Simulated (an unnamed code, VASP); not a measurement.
# CaScBe2 in VASP and in the unnamed code

The input INCAR:

```
ALGO = Normal
EDIFF = 1E-7
EDIFFG = -0.04
ENCUT = 600
GGA = PE
IBRION = 2
ISIF = 3
ISMEAR = 0
LASPH = T
LCHARG = F
LREAL = F
LWAVE = F
NELM = 80
NSW = 90
PREC = Accurate
SIGMA = 0.1
```

The input KPOINTS:

```
k-points
0
Gamma
  6 6 2
```

File POSCAR:

```
CaScBe2
1.0
    3.1185373424      0.0000000000      0.0000000000
   -1.5592686712      2.7007325611      0.0000000000
    0.0000000000      0.0000000000     13.9570902036
Ca Sc Be
2 2 4
Direct
    0.3333333333      0.6666666667      0.7500000000
    0.6666666667      0.3333333333      0.2500000000
    0.0000000000      0.0000000000      0.5000000000
    0.0000000000      0.0000000000      0.0000000000
    0.3333333333      0.6666666667      0.4140000000
    0.6666666667      0.3333333333      0.9140000000
    0.6666666667      0.3333333333      0.5860000000
    0.3333333333      0.6666666667      0.0860000000
```

Input for the unnamed code:

```yaml
crystal:
  lattice:
    - [3.1185373424, 0.0, 0.0]
    - [-1.5592686712, 2.7007325611, 0.0]
    - [0.0, 0.0, 13.9570902036]
  atoms:
    - { symbol: Ca, position: [0.3333333333, 0.6666666667, 0.75] }
    - { symbol: Ca, position: [0.6666666667, 0.3333333333, 0.25] }
    - { symbol: Sc, position: [0.0, 0.0, 0.5] }
    - { symbol: Sc, position: [0.0, 0.0, 0.0] }
    - { symbol: Be, position: [0.3333333333, 0.6666666667, 0.414] }
    - { symbol: Be, position: [0.6666666667, 0.3333333333, 0.914] }
    - { symbol: Be, position: [0.6666666667, 0.3333333333, 0.586] }
    - { symbol: Be, position: [0.3333333333, 0.6666666667, 0.086] }
basis:
  ecutwfc: 420
kpoints:
  mp_grid: { grid: [6, 6, 2] }
hamiltonian:
  xc: pbe
scf:
  occupations: { method: gaussian, width: 0.1 }
  lower_state_search: "off"
output:
  forces: true
  stress: true
  eigenvalues: true
relax:
  adjacent_minimum: "off"
  f_tol: 0.04
  max_steps: 70
  cell: { stress_tol: 0.4 }
```

Alike in both runs: task relaxation of cell and atoms; functional PBE; k mesh 6 × 6 × 2; occupations gaussian, width 0.1 eV; no spin polarisation.

|  | VASP | unnamed code |
| --- | --- | --- |
| version | VASP 6.6.1 | unnamed code |
| potentials or method | VASP PAW PBE potentials, release 64 (Ca_sv, Sc_sv, Be), cutoff 600 eV | scalar-relativistic, plane waves, PAW |
| valence electrons in the cell | 50 | 50 |

|  | VASP | unnamed code | unnamed code less VASP |
| --- | --- | --- | --- |
| gap on the k mesh at the Fermi level, each at its own relaxed structure (eV) | none | none | - |
| relaxed volume (Å³/atom) | 21.11 | 20.93 | -0.183 |
| relaxed length of the cell vector where the two differ most in proportion (Å) | 3.538 | 3.515 | -0.0234 |

A gap of «none» marks a metal or a gap that the smearing closes.

The k mesh is coarse, so the values compare programs but aren't converged. Noted on VASP's run: the volume moved by over 15 %.

Cost of the runs:

|  | VASP | unnamed code |
| --- | --- | --- |
| wall time | not given | 31 s |
| run on | 1 core | 1 thread |
| processor | AMD EPYC 7R13 (Zen 3) | Arm Neoverse V1 |
| launch command | `mpirun -np 1 vasp_std > vasp.out` | `dft run input.yaml --threads 1 --pin off --max-ram 2560MiB --backend cpu --events-out ev --progress --plain --runs-dir out` |

Each time is that of a single run on a host shared with other jobs, which can slow it. The unnamed code's time covers its whole relaxation, of 7 steps. The unnamed code was a development build. These times show the scale of the cost.

A closer look at the VASP input:

The output of the VASP run above holds a warning:

```
Your highest band is occupied at some k-points! Unless you are
performing a calculation for an insulator or semiconductor, without
unoccupied bands, you have included TOO FEW BANDS!! Please increase
the parameter NBANDS in file INCAR to ensure that the highest band
is unoccupied at all k-points. It is always recommended to include
a few unoccupied bands to accelerate the convergence of
molecular-dynamics runs (even for insulators or semiconductors),
since the presence of unoccupied bands improves wavefunction
prediction and helps to suppress 'band-crossings'.
```

With 30 bands the highest one wasn't always empty. A run without an empty band can't tell whether further states should be occupied, and if they should, its results are off.

The run was repeated with this line in the INCAR, and nothing else changed:

```
NBANDS = 42
```

The warning no longer appears.

|  | first run | second run |
| --- | --- | --- |
| relaxed volume per atom (Å³) | 21.11 | 21.11 |
| relaxed length of the first cell vector (Å) | 3.538 | 3.538 |

Here the values hardly move, which could only be known by checking.

Both runs used VASP 6.6.1, the later one in a build with local bug fixes.
